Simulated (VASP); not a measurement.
# MgO2 (R-3m) in VASP: a series of runs, part 3 of 3

VASP 6.6.1.

### 6 Relaxation of shape and atoms at fixed volume, PBEsol (10.62 Å³/atom)

This run uses another cell than the first one, of 10.62 Å³/atom.

Input file INCAR:

```
SYSTEM = MgO2
PREC = Accurate
ENCUT = 600
EDIFF = 1E-7
ISMEAR = 0
SIGMA = 0.02
LREAL = .FALSE.
LASPH = .TRUE.
NELM = 120
ALGO = Normal
ISIF = 4
LWAVE = .FALSE.
LCHARG = .FALSE.
GGA = PS
IBRION = 2
NSW = 50
EDIFFG = -0.01
GGA_COMPAT = .FALSE.
NELMIN = 4
```

Input file KPOINTS:

```
Automatic mesh
0
G
  12 12 12
  0 0 0
```

Input file POSCAR:

```
MgO2
1.0
    1.6179967992      0.9341508875      3.5116403782
   -1.6179967992      0.9341508875      3.5116403782
    0.0000000000     -1.8683017751      3.5116403782
Mg O
1 2
Direct
    0.0000000000      0.0000000000      0.0000000000
    0.4291822502      0.4291822502      0.4291822502
    0.5708177498      0.5708177498      0.5708177498
```

Potentials or basis: VASP PAW PBE potentials, release 64 (Mg_sv, O).

Run with:

```bash
cat potpaw_PBE.64/Mg_sv/POTCAR potpaw_PBE.64/O/POTCAR > POTCAR
mpirun -np 1 vasp_std > vasp.out
```

OUTCAR:

```text
SYSTEM = MgO2
   PREC = Accurate
   ENCUT = 600
   EDIFF = 1E-7
   ISMEAR = 0
   LREAL = .FALSE.
   LASPH = .TRUE.
   NELM = 120
   ISIF = 4
   GGA = PS
   IBRION = 2
   NSW = 50
   EDIFFG = -0.01
   NELMIN = 4

 ion  position               nearest neighbor table
   1  0.000  0.000  0.000-   3 2.12   2 2.12   3 2.12   3 2.12   2 2.12   2 2.12
   2  0.429  0.429  0.429-   3 1.49   1 2.12   1 2.12   1 2.12
   3  0.571  0.571  0.571-   2 1.49   1 2.12   1 2.12   1 2.12

  LATTYP: Found a trigonal (rhomboedric) cell.
 ALAT       =     3.9777090980
 COS(alpha) =     0.6690828506

  Lattice vectors:

 A1 = (   1.6179967992,   0.9341508875,   3.5116403782)
 A2 = (  -1.6179967992,   0.9341508875,   3.5116403782)
 A3 = (   0.0000000000,  -1.8683017751,   3.5116403782)
[... 309 lines left out ...]
      2     -37.8649      2.00000
      3     -37.8336      2.00000
      4     -37.8336      2.00000
      5     -18.9016      2.00000
      6     -12.1142      2.00000
      7      -5.3183      2.00000
      8      -1.0369      2.00000
      9      -1.0369      2.00000
     10       1.5228      2.00000
     11       1.5228      2.00000
     12       6.6240      0.00000
     13       7.1224      0.00000
     14      14.1564      0.00000
[... 401 lines left out ...]
      2     -37.8623      2.00000
      3     -37.8596      2.00000
      4     -37.8445      2.00000
      5     -18.3860      2.00000
      6     -12.4677      2.00000
      7      -4.3175      2.00000
      8      -3.3419      2.00000
      9      -1.7504      2.00000
     10       0.8882      2.00000
     11       1.1986      2.00000
     12       6.4312      0.00000
     13      11.2845      0.00000
     14      12.2082      0.00000
     15      14.5754      0.00000

 [... further k-points ...]

------------------------ aborting loop because EDIFF is reached ----------------------------------------

  FORCE on cell =-STRESS in cart. coord.  units (eV):
  Direction    XX          YY          ZZ          XY          YZ          ZX
  --------------------------------------------------------------------------------------
  -------------------------------------------------------------------------------------
  Total       -1.3359394     -1.3359394     -1.3394485      0.0000000      0.0000000      0.0000000
  in kB      -67.2111559    -67.2111559    -67.3876978      0.0000000      0.0000000      0.0000000
  external PRESSURE =     -67.2700032 kB  Pullay stress =       0.0000000 kB
[... 18 lines left out ...]
  FREE ENERGIE OF THE ION-ELECTRON SYSTEM (eV)
  ---------------------------------------------------
  free  energy   TOTEN  =       -17.1775235409 eV

  energy  without entropy=      -17.1775235409  energy(sigma->0) =      -17.17752354

 reached required accuracy - stopping structural energy minimisation
```

CONTCAR:

```text
MgO2
   1.00000000000000
     1.6204416000970983    0.9355623939601521    3.5010521716833791
    -1.6204416000970983    0.9355623939601521    3.5010521716833791
     0.0000000000000000   -1.8711247880159154    3.5010521716821703
  Mg              O
     1     2
Direct
     1.0000000000000000    1.0000000000000000    1.0000000000000000
     0.4290173264406097    0.4290173264406097    0.4290173264406097
     0.5709826735593903    0.5709826735593903    0.5709826735593904

  0.00000000E+00  0.00000000E+00  0.00000000E+00
  0.00000000E+00  0.00000000E+00  0.00000000E+00
  0.00000000E+00  0.00000000E+00  0.00000000E+00
```

Wall time 2.8 min (1 thread of Intel Xeon Platinum 8259CL at 2.50GHz (Skylake/Cascade Lake), shared host); peak memory 0.25 GiB.

What came out:

```yaml
Free_energy: -17.1775 eV
Energy_gained_by_relaxing: 0.1 meV/atom
Ionic_steps: 4
Pressure_after_relaxing: -6.7 GPa
Band_gap_on_the_k_mesh: 2.23 eV
```

The path:
```tsv
step	energy change (eV)	largest force (eV/Å)	pressure (GPa)	volume (Å³)
1	0.0000	0.0150	-6.88	31.85
2	-0.0001	0.1056	-6.63	31.85
3	-0.0002	0.0563	-6.73	31.85
4	-0.0003	0.0005	-6.73	31.85
```

Final structure:
```
Mg O
1.0
     1.62044    0.93556    3.50105
    -1.62044    0.93556    3.50105
     0.00000   -1.87112    3.50105
Mg O
1 2
Direct
  0.00000 0.00000 0.00000
  0.42902 0.42902 0.42902
  0.57098 0.57098 0.57098
```

Levels at points of the mesh, in eV from the valence-band top:
| k point | band 9 | band 10 | band 11 | band 12 | band 13 | band 14 |
| --- | --- | --- | --- | --- | --- | --- |
| (0.00, 0.00, 0.00) | -3.35 | -0.79 | -0.79 | 4.31 | 4.81 | 11.84 |
| (0.50, 0.00, 0.00) | -3.67 | -1.24 | -1.08 | 4.14 | 8.33 | 9.84 |
| (0.50, 0.50, 0.00) | -4.34 | -2.12 | -0.11 | 3.48 | 7.56 | 10.66 |
| (0.50, 0.50, 0.50) | -3.86 | 0.00 | 0.00 | 2.23 | 4.74 | 9.11 |

Caveat: the cutoff is under 1.25 times the usual one of these potentials, so pressure, stress and relaxed cells hold a basis-set (Pulay) error; the PAW data sets were made with another functional, which shifts forces and pressure a little. A k mesh can miss the band edges.

### 7 Summary

| task | cell | gap on the mesh (eV) | pressure (GPa) | largest force (eV/Å) |
| --- | --- | --- | --- | --- |
| single point | a = 3.854 Å, angles 47.3°, 3 atoms | 2.65 | 9.2 | 0.16 |
| relaxation of shape and atoms at fixed volume | relaxed from a = 3.842 Å, angles 47.5°, 3 atoms | 2.59 | 9.0 | - |
| relaxation of shape and atoms at fixed volume | relaxed from a = 3.872 Å, angles 47.8°, 3 atoms | 2.50 | 4.1 | - |
| relaxation of shape and atoms at fixed volume | relaxed from a = 3.950 Å, angles 47.8°, 3 atoms | 2.31 | -3.6 | 0.01 |
| relaxation of shape and atoms at fixed volume | relaxed from a = 3.978 Å, angles 48.0°, 3 atoms | 2.23 | -6.7 | - |

Alike in all rows: level PBEsol; potentials or basis VASP PAW PBE potentials, release 64 (Mg_sv, O); no spin polarisation; k mesh 12 × 12 × 12; cutoff (eV) 600; smearing gaussian 0.02 eV.

Caveats: the cutoff is under 1.25 times the usual one of these potentials, so pressure, stress and relaxed cells hold a basis-set (Pulay) error; the PAW data sets were made with another functional, which shifts forces and pressure a little; the cell stands under pressure (at least some runs).

Total energies depend on the potentials used, so only differences within one code and one set of settings carry meaning.

A closer look at the VASP input:

There is a fault in the input of the VASP runs behind these results. With these potentials the plane-wave cutoff is too low for an accurate stress. An incomplete basis shows most in the stress, where it acts as a false pressure (Pulay stress), and so also in a relaxed cell. The usual choice for stresses is about 1.3 times the largest ENMAX.

The runs in the next table were repeated with the change shown and all else as before.

| run | change | quantity | first run | second run |
| --- | --- | --- | --- | --- |
| MgO2, PBEsol, 12×12×12 mesh, Mg_sv, fixed geometry, input cell of 9.41 Å³ per atom; its input isn't in this part, but step 7 uses its results | ENCUT 600 → 650 | pressure (GPa) | 9.23 | 8.91 |
| MgO2, PBEsol, 12×12×12 mesh, Mg_sv, relaxed cell, input cell of 10.31 Å³ per atom; its input isn't in this part, but step 7 uses its results | ENCUT 600 → 650 | gap on the k mesh (eV) | 2.31 | 2.31 |
| step 6: MgO2, PBEsol, 12×12×12 mesh, Mg_sv, relaxed cell, input cell of 10.62 Å³ per atom | ENCUT 600 → 650 | gap on the k mesh (eV) | 2.23 | 2.23 |
| MgO2, PBEsol, 12×12×12 mesh, Mg_sv, relaxed cell, input cell of 9.71 Å³ per atom; its input isn't in this part, but step 7 uses its results | ENCUT 600 → 650 | gap on the k mesh (eV) | 2.50 | 2.50 |
| MgO2, PBEsol, 12×12×12 mesh, Mg_sv, relaxed cell, input cell of 9.41 Å³ per atom; its input isn't in this part, but step 7 uses its results | ENCUT 600 → 650 | gap on the k mesh (eV) | 2.59 | 2.59 |

As far as this setting goes, the second runs' values are the better ones. The other settings and the input cells are as before, and weren't tested. What the text above works out from the first values needs another look.

All runs used VASP 6.6.1, the later ones in a build with local bug fixes that don't change this comparison. The second runs took 95 s to 5.3 min each on one core of an Intel Xeon, on a shared host.
